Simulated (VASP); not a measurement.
Runs of VASP 6.6.1 on Al4P. The structure is that of space group I4/mmm (No. 139), or close to it. The cells are those of the table. 

| task | cell | k mesh | cutoff (eV) | gap on the mesh (eV) | pressure (GPa) | relaxed volume (Å³/atom) | largest force (eV/Å) |
| --- | --- | --- | --- | --- | --- | --- | --- |
| single point | a = 5.143 Å, angles 107.8, 107.8, 112.9°, 5 atoms | 4 × 4 × 4 | 520 | none | 0.0 | - | - |
| relaxation of cell and atoms | relaxed from a = 5.143 Å, angles 107.8, 107.8, 112.9°, 5 atoms | 10 × 10 × 10 | 600 | - | 0.0 | (b) | - |
| single point | a = 4.895 Å, angles 112.8, 112.8, 103.1°, 5 atoms | 4 × 4 × 4 | 520 | none | 24.5 | - | 3.57 |
| single point | a = 5.137 Å, angles 107.7, 107.7, 113.0°, 5 atoms | 10 × 10 × 10 | 520 | none | (a) | - | 0.01 |
| relaxation of cell and atoms | relaxed from a = 4.895 Å, angles 112.8, 112.8, 103.1°, 5 atoms | 4 × 4 × 4 | 600 | - | 0.0 | 20.91 | 0.02 |

Alike in all rows: level PBE; potentials or basis VASP PAW PBE potentials, release 64 (Al, P); no spin polarisation; smearing gaussian 0.1 eV.

Q: Fill in the values left out.

A: (a) -0.1; (b) 20.80.

Caveats: some runs use coarse meshes; the bands computed are all filled at some k points, so no gap is given (some runs); forces of over 1 eV/Å act on the atoms, so gaps and moduli don't describe the material at rest (some runs); the volume moved by over 15 % at a fixed basis, so the end points are rough (some runs).

A gap of «none» marks levels without a gap at the run's occupations.

Wall-clock times with 5 atoms in the input: PBE single point (3 runs), 7.9 to 76 s each; PBE cell relaxation (2 runs), 51 to 95 s each. They ran on one MPI rank of Intel Xeon 6975P-C (Granite Rapids). Launch command: `mpirun -np 1 vasp_std > vasp.out`. The times give a sense of scale, and aren't a controlled comparison. The hosts were shared with other jobs.

Follow-up:

The output of one of the VASP runs behind these results (Al4P, PBE, 4×4×4 mesh) holds a warning:

```
Your highest band is occupied at some k-points! Unless you are
performing a calculation for an insulator or semiconductor, without
unoccupied bands, you have included TOO FEW BANDS!! Please increase
the parameter NBANDS in file INCAR to ensure that the highest band
is unoccupied at all k-points. It is always recommended to include
a few unoccupied bands to accelerate the convergence of
molecular-dynamics runs (even for insulators or semiconductors),
since the presence of unoccupied bands improves wavefunction
prediction and helps to suppress 'band-crossings'.
```

With 12 bands the highest one wasn't always empty. A run without an empty band can't tell whether further states should be occupied, and if they should, its results are off.

The run was repeated with this line in the INCAR, all else as before:

```
NBANDS = 18
```

The warning no longer appears.

|  | first run | second run |
| --- | --- | --- |
| relaxed volume per atom (Å³) | 20.91 | 20.91 |

Here the values hardly move, which could only be known by checking.

Both runs used VASP 6.6.1, the later one in a build with local bug fixes. The second took 75 s on one core of an Intel Xeon 6975P-C, on a shared host.
